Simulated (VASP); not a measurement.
Runs of VASP 6.6.1 on MgZn4O. The structure is that of space group P-6m2 (No. 187), or close to it. The cells are those of the table. 

```csv
task,potentials or basis,cell,cutoff (eV),second run,gap on the mesh (eV),pressure (GPa),largest force (eV/Å)
single point,"VASP PAW PBE potentials, release 64 (Mg_sv, Zn, O)","a = 5.308, b = 5.308, c = 3.851 Å, angles 90.0, 90.0, 120.0°, 6 atoms",600,valence_matched,none,0.3,0.04
single point,"VASP PAW PBE potentials, release 64 (Mg, Zn, O)","a = 5.308, b = 5.308, c = 3.851 Å, angles 90.0, 90.0, 120.0°, 6 atoms",520,-,none,(a),0.04
relaxation of cell and atoms,"VASP PAW PBE potentials, release 64 (Mg, Zn, O)","relaxed from a = 4.887, b = 4.887, c = 4.007 Å, angles 90.0, 90.0, 120.0°, 6 atoms",600,-,none,-0.1,0.03
single point,"VASP PAW PBE potentials, release 64 (Mg, Zn, O)","a = 4.824, b = 4.824, c = 5.035 Å, angles 90.0, 90.0, 120.0°, 6 atoms",520,-,none,0.3,0.01
relaxation of cell and atoms,"VASP PAW PBE potentials, release 64 (Mg, Zn, O)","relaxed from a = 5.125, b = 5.125, c = 3.932 Å, angles 90.0, 90.0, 120.0°, 6 atoms",600,-,none,-0.6,0.06
```

Alike in all rows: level PBE; no spin polarisation; k mesh 4 × 4 × 4; smearing gaussian 0.2 eV.

Fill in the values left out.

(a) 0.4.

Caveats: all runs use coarse meshes; the relaxation stopped at a loose force limit of 0.08 eV/Å, so its end isn't a converged minimum (some runs); the cutoff is under 1.25 times the usual one of these potentials, so pressure, stress and relaxed cells hold a basis-set (Pulay) error (some runs).

A gap of «none» marks levels without a gap at the run's occupations.

The runs don't all hold the same shells in valence.

Follow-up:

There is a fault in the input of one of the VASP runs behind these results (MgZn4O, PBE, 4×4×4 mesh, Mg_sv). ENCUT = 600 eV leaves little margin over the default cutoff (ENMAX) of the Mg_sv potential. An incomplete basis shows most in the stress, where it acts as a false pressure (Pulay stress), and so also in a relaxed cell. The usual choice for stresses is about 1.3 times the largest ENMAX.

So the calculation was run again with this line in the INCAR, and nothing else changed:

```
ENCUT = 650
```

|  | first run | second run |
| --- | --- | --- |
| pressure (GPa) | 0.32 | 0.27 |

Here the changes are small in absolute terms, which could only be known by checking.

Both runs used VASP 6.6.1, the later one in a build with local bug fixes that don't change this comparison. The second took 56 s on one core of an Intel Xeon 6975P-C, on a shared host.

Command line of the runs: `mpirun -np 1 vasp_std > vasp.out`
